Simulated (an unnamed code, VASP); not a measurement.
# TiS2: VASP beside the unnamed code, part 3 of 3

Aim: how closely do two programs agree when they are given the same cell, functional and k mesh? The cell is taken from a series of runs on this material, whose earlier steps may have relaxed, scaled, displaced or heated it; both programs get it as it stands.

VASP 6.6.1 and the unnamed code.

So far: Set-up; the unnamed code: zone-centre phonons, LDA, pair 1; VASP: zone-centre phonons, LDA, pair 1; Comparison.

### 5. The unnamed code: zone-centre phonons, LDA, pair 2

Level of this step: the unnamed code beside VASP: Kohn-Sham DFT, plane waves, LDA (unnamed code).

Second derivatives magnify differences that forces hide, and they need a tight electronic threshold.

The cell is taken from a series of runs on this material, whose earlier steps may have relaxed, scaled, displaced or heated it; both programs get it as it stands.

File input.yaml:

```yaml
crystal:
  lattice:
    - [3.386501665, 0.0, 0.0]
    - [-1.6932508325, 2.8752906586, 0.0]
    - [0.0, 0.0, 29.504]
  atoms:
    - { symbol: Ti, position: [0.0, 0.0, 0.3389370933] }
    - { symbol: S, position: [0.334730711, 0.669461422, 0.3864189279] }
    - { symbol: S, position: [0.665269289, 0.330538578, 0.2914552587] }
  periodic: [true, true, false]
kpoints:
  mp_grid: { grid: [15, 15, 1] }
hamiltonian:
  xc: lda
  pseudopotentials: { kind: paw, paw: { folder: soft_1 }, xc_functional: pbe }
scf:
  occupations: { method: methfessel_paxton, width: 0.2 }
output:
  eigenvalues: true
phonons:
  method: dfpt
```

The run is started by

```
> dft run input.yaml --threads 4 --pin off --max-ram 16384MiB --backend cpu --events-out ev --progress --plain --runs-dir out
```

Numbers of over 12 decimals in the logs are rounded to 6 here.

Log:

```text
[...]
Crystal: 3 atoms, lattice volume = 287.286 Å³
Basis set: ecut = 420 eV, 5691 PW (Γ), exchange–correlation on 48×48×400 points (8 copies of the dense FFT grid, shifted against one another)
Bands: 16, of which v1, the nominal top of the filled ones, is band 12 counted from 1 (11 counted from 0)
Symmetry: 4 space group operations
[...]
k-point 2: bands = [... 8 lower, -8.7550, -7.2066, -6.9487, -6.6755, -5.2855, -4.7770, -4.4772, -2.6605]
  k-point 63: bands = [... 8 lower, -9.0155, -8.8621, -8.5469, -7.5955, -4.9659, -4.3921, -4.1698, -2.9497]
[...]
ASR residual: 6.669e-5 → 0.000e0 eV/Å²; symmetrization residual: 2.132e-5 eV/Å²
[...]
ASR residual per site (eV/Å²): 6.67e-5 1.89e-5 2.23e-5
  Γ frequencies (cm⁻¹): 0.00 0.00 0.00 173.74 178.70 244.93 247.37 331.02 380.77
[...]
[key lines of the parts left out:]
SCF converged after 11 iterations
Free energy (F): -4193.302484 eV
Fermi energy:    -5.950536 eV
```

It took 97 s on 4 threads of Arm Neoverse V1, shared host; peak memory 1.3 GiB.

### 6. VASP: zone-centre phonons, LDA, pair 2

The same cell, functional (in two slightly different forms), mesh and smearing now go to VASP, with its own data sets.

File INCAR:

```
SYSTEM = TiS2
PREC = Accurate
ENCUT = 500
EDIFF = 1E-08
NELM = 120
ISMEAR = 1
SIGMA = 0.2
LREAL = .FALSE.
ALGO = Normal
GGA = CA
NBANDS = 18
LASPH = .TRUE.
LORBIT = 11
LWAVE = .FALSE.
LCHARG = .FALSE.
ISIF = 2
LDIPOL = .TRUE.
IDIPOL = 3
DIPOL = 0.5 0.5 0.339
LVHAR = .TRUE.
IBRION = 8
GGA_COMPAT = .FALSE.
NELMDL = -8
KPAR = 2
```

File POSCAR:

```
TiS2
1.0
    3.3865016650      0.0000000000      0.0000000000
   -1.6932508325      2.8752906586      0.0000000000
    0.0000000000      0.0000000000     29.5040000000
Ti S
1 2
Direct
    0.0000000000      0.0000000000      0.3389370933
    0.3347307110      0.6694614220      0.3864189279
    0.6652692890      0.3305385780      0.2914552587
```

File KPOINTS:

```
Automatic mesh
0
Gamma
15 15 1
0 0 0
```

Potentials, in the order of the species: Ti_sv and S (LDA family, release 64).

The run is started by

```
> mpirun -np 2 vasp_std
```

Log:

```text
[... set-up lines as in an earlier step ...]
 entering main loop
       N       E                     dE             d eps       ncg     rms          rms(c)
DAV:   1     0.172423407170E+03    0.17242E+03   -0.10598E+04  2816   0.979E+02
DAV:   2     0.134995221950E+01   -0.17107E+03   -0.16675E+03  3044   0.244E+02
DAV:   3    -0.241464749590E+02   -0.25496E+02   -0.25246E+02  3852   0.869E+01
DAV:   4    -0.253236176743E+02   -0.11771E+01   -0.11748E+01  3260   0.183E+01
[...]
DAV:  30    -0.218305407773E+02   -0.90923E-07   -0.15714E-09  1900   0.182E-04    0.117E-04
DAV:  31    -0.218305407908E+02   -0.13564E-07    0.13913E-10  1524   0.786E-05    0.954E-05
DAV:  32    -0.218305407999E+02   -0.90731E-08    0.14556E-10  1452   0.552E-05
   1 F= -.21830541E+02 E0= -.21831425E+02  d E =0.265192E-02
 Linear response reoptimize wavefunctions to high precision
DAV:   1    -0.218305408020E+02   -0.21018E-08    0.16869E-10  1724   0.492E-05
DAV:   2    -0.218305408020E+02    0.72760E-11    0.24045E-10  1528   0.206E-05
 Linear response DOF=           6
 Linear response progress:
[...]
RMM:  15    -0.972816975740E-01    0.28819E-08   -0.13322E-07  6256   0.113E-04    0.823E-06
RMM:  16    -0.972817388592E-01   -0.41285E-07   -0.42372E-07  6206   0.714E-05    0.640E-06
RMM:  17    -0.972817467733E-01   -0.79141E-08    0.47185E-08  6198   0.490E-05    0.575E-06
 first order change of Fermi-energy  -0.82272E-01
 force on displaced ion       2 direction 2 :   0.000  -4.387  -0.239
 Linear response progress:
  Degree of freedom:   6/  6
       N       E                     dE             d eps       ncg     rms          rms(c)
RMM:   1    -0.197115286872E+00   -0.19712E+00   -0.36093E-01  5040   0.299E+00
RMM:   2    -0.144448239230E+00    0.52667E-01   -0.31035E-02  4758   0.849E-01    0.293E-01
RMM:   3    -0.141364846655E+00    0.30834E-02   -0.13492E-02  4783   0.501E-01    0.204E-01
RMM:   4    -0.140195450166E+00    0.11694E-02   -0.18845E-03  4402   0.292E-01    0.731E-02
[...]
RMM:  27    -0.140902060471E+00   -0.26465E-07   -0.44691E-09  5493   0.222E-05    0.405E-07
RMM:  28    -0.140902076875E+00   -0.16404E-07   -0.16374E-08  5215   0.218E-05    0.161E-07
RMM:  29    -0.140902078820E+00   -0.19451E-08   -0.16970E-08  4773   0.215E-05    0.700E-08
 first order change of Fermi-energy  -0.55709E+00
 force on displaced ion       2 direction 3 :   0.000  -0.251  -4.734
 Linear response finished
```

Hardware: 2 MPI ranks of Intel Xeon Platinum 8488C (Sapphire Rapids), shared host.

Parts of OUTCAR (step 6):

```text
  Total       -0.9696529     -0.1792346      0.0189112      0.0000000      0.0013066      0.0000000
  in kB       -5.4077041     -0.9995819      0.1054670      0.0000000      0.0072868      0.0000000
  external PRESSURE =      -2.1006063 kB  Pullay stress =       0.0000000 kB

 POSITION                                       TOTAL-FORCE (eV/Angst)
 -----------------------------------------------------------------------------------
      0.00000      0.00000     10.00000         0.000000      0.000000      0.000000
      0.00000      1.92490     11.40090        -0.000000      0.000581      0.016250
      1.69325      0.95039      8.59910         0.000000     -0.000581     -0.016250
 -----------------------------------------------------------------------------------
    total drift:                                0.000000      0.000000      0.000030

[... 2 further parts left out ...]
```

### 7. Side by side

The two programs side by side:

| quantity | unnamed code | VASP | difference |
| --- | --- | --- | --- |
| frequency 1 of the sorted lists (cm⁻¹) | 0.0 | -222.5 | +222.5 |

That frequency is where the two lists differ most. Here are all the zone-centre modes by rising frequency (cm⁻¹; imaginary ones negative). Three are rigid translations and should lie at zero:

```csv
program,modes
unnamed code,"0.0, 0.0, 0.0, 173.7, 178.7, 244.9, 247.4, 331.0, 380.8"
VASP,"-222.5, -0.2, -0.1, 176.2, 179.7, 245.2, 247.2, 330.8, 475.6"
```

Not compared: the zone-centre modes one by one (VASP has an acoustic mode far from zero). Where the cell holds vacuum, a pressure given here is an average over it and none of the material.

### 8. What came out

```
difference in frequency 1 of the sorted lists (zone-centre phonons, LDA, pair 1) : 222 cm⁻¹
difference in frequency 1 of the sorted lists (zone-centre phonons, LDA, pair 2) : 223 cm⁻¹
```

What this shows: The difference in frequency 1 of the sorted lists is 222 cm⁻¹ (zone-centre phonons, LDA, pair 1). What causes the difference of the zone-centre phonons, LDA, pair 1 pair stays open here. What causes the difference of the zone-centre phonons, LDA, pair 2 pair stays open here. Such differences can come from data sets, numerical settings and the points named under the comparisons, not from the functional's error against experiment.

### Rerun: the dipole correction in a response run

Step 3, named below, is in an earlier part.

The input of VASP's phonon run in step 6 combines linear response (IBRION = 8) with the dipole correction (LDIPOL). VASP doesn't warn of that, but in this version the combination can spoil the modes that move atoms along the normal. The modes show it: a free slab can be moved in any direction at no cost, so three of them must be zero, yet only two lie within 10 cm⁻¹ of zero.

The rerun leaves the dipole correction out. Changes to INCAR:

```diff
-LDIPOL = .TRUE.
-IDIPOL = 3
-DIPOL = 0.5 0.5 0.339
-LVHAR = .TRUE.
-KPAR = 2
+KPAR = 16
```

KPAR shares the k points among the ranks. The runs side by side:

| run | LDIPOL |
| --- | --- |
| first run | on |
| rerun | off |
| finite displacements | on |

The modes in cm⁻¹, with imaginary ones negative and each column sorted, so that a row need not be the same vibration throughout:

| no. | first run | rerun | finite displacements | unnamed code, unchanged |
| --- | --- | --- | --- | --- |
| 1 | -222.5 | -0.3 | -0.6 | 0.0 |
| 2 | -0.2 | -0.2 | -0.1 | 0.0 |
| 3 | -0.1 | -0.1 | -0.1 | 0.0 |
| 4 | 176.2 | 175.3 | 174.3 | 173.7 |
| 5 | 179.7 | 179.4 | 179.0 | 178.7 |
| 6 | 245.2 | 245.2 | 245.1 | 244.9 |
| 7 | 247.2 | 247.2 | 247.4 | 247.4 |
| 8 | 330.8 | 330.6 | 330.7 | 331.0 |
| 9 | 475.6 | 381.1 | 381.7 | 380.8 |

Finite displacements (IBRION = 6) are an independent check, and do work with the dipole correction. Row by row, the rerun and that check differ by at most 1.0 cm⁻¹. The first run was on 2 MPI ranks of Intel Xeon Platinum 8488C (Sapphire Rapids), shared host. The new runs used another build of VASP 6.6.1, on 16 MPI ranks of AMD EPYC (Zen 4) in a virtual machine, shared host.

Other runs of this study shared this setting, and were rerun too (modes are numbered from the lowest):

| run | quantity | first | rerun |
| --- | --- | --- | --- |
| LDA phonon run, first cell vector 3.353 Å (step 3) | mode 1 (cm⁻¹) | -222.3 | -0.9 |
|  | mode 9 (cm⁻¹) | 475.7 | 381.0 |

Row by row, the first run and the rerun differ most at no. 1 (-222.5 against -0.3 cm⁻¹) and no. 9 (475.6 against 381.1 cm⁻¹). Row by row, the rerun and the unnamed code differ by at most 1.6 cm⁻¹. These values supersede the first ones. Other numbers and conclusions above still rest on the first settings, and may be off too.

[Lines on the potential files, build, host, timing and source positions are cut from VASP's logs without a mark.]

[Logs are printed without paths, hosts, clocks, repeated set-up lines and the standing remarks that a program may print on its own settings, such as how far it seeks lower states.]

[Hosts, paths, dates, database ids (printed as entryN), source tags and the programs' standing remarks are cut or masked in the printed files.]

[VASP runs that did not converge can be left out without a line of their own.]
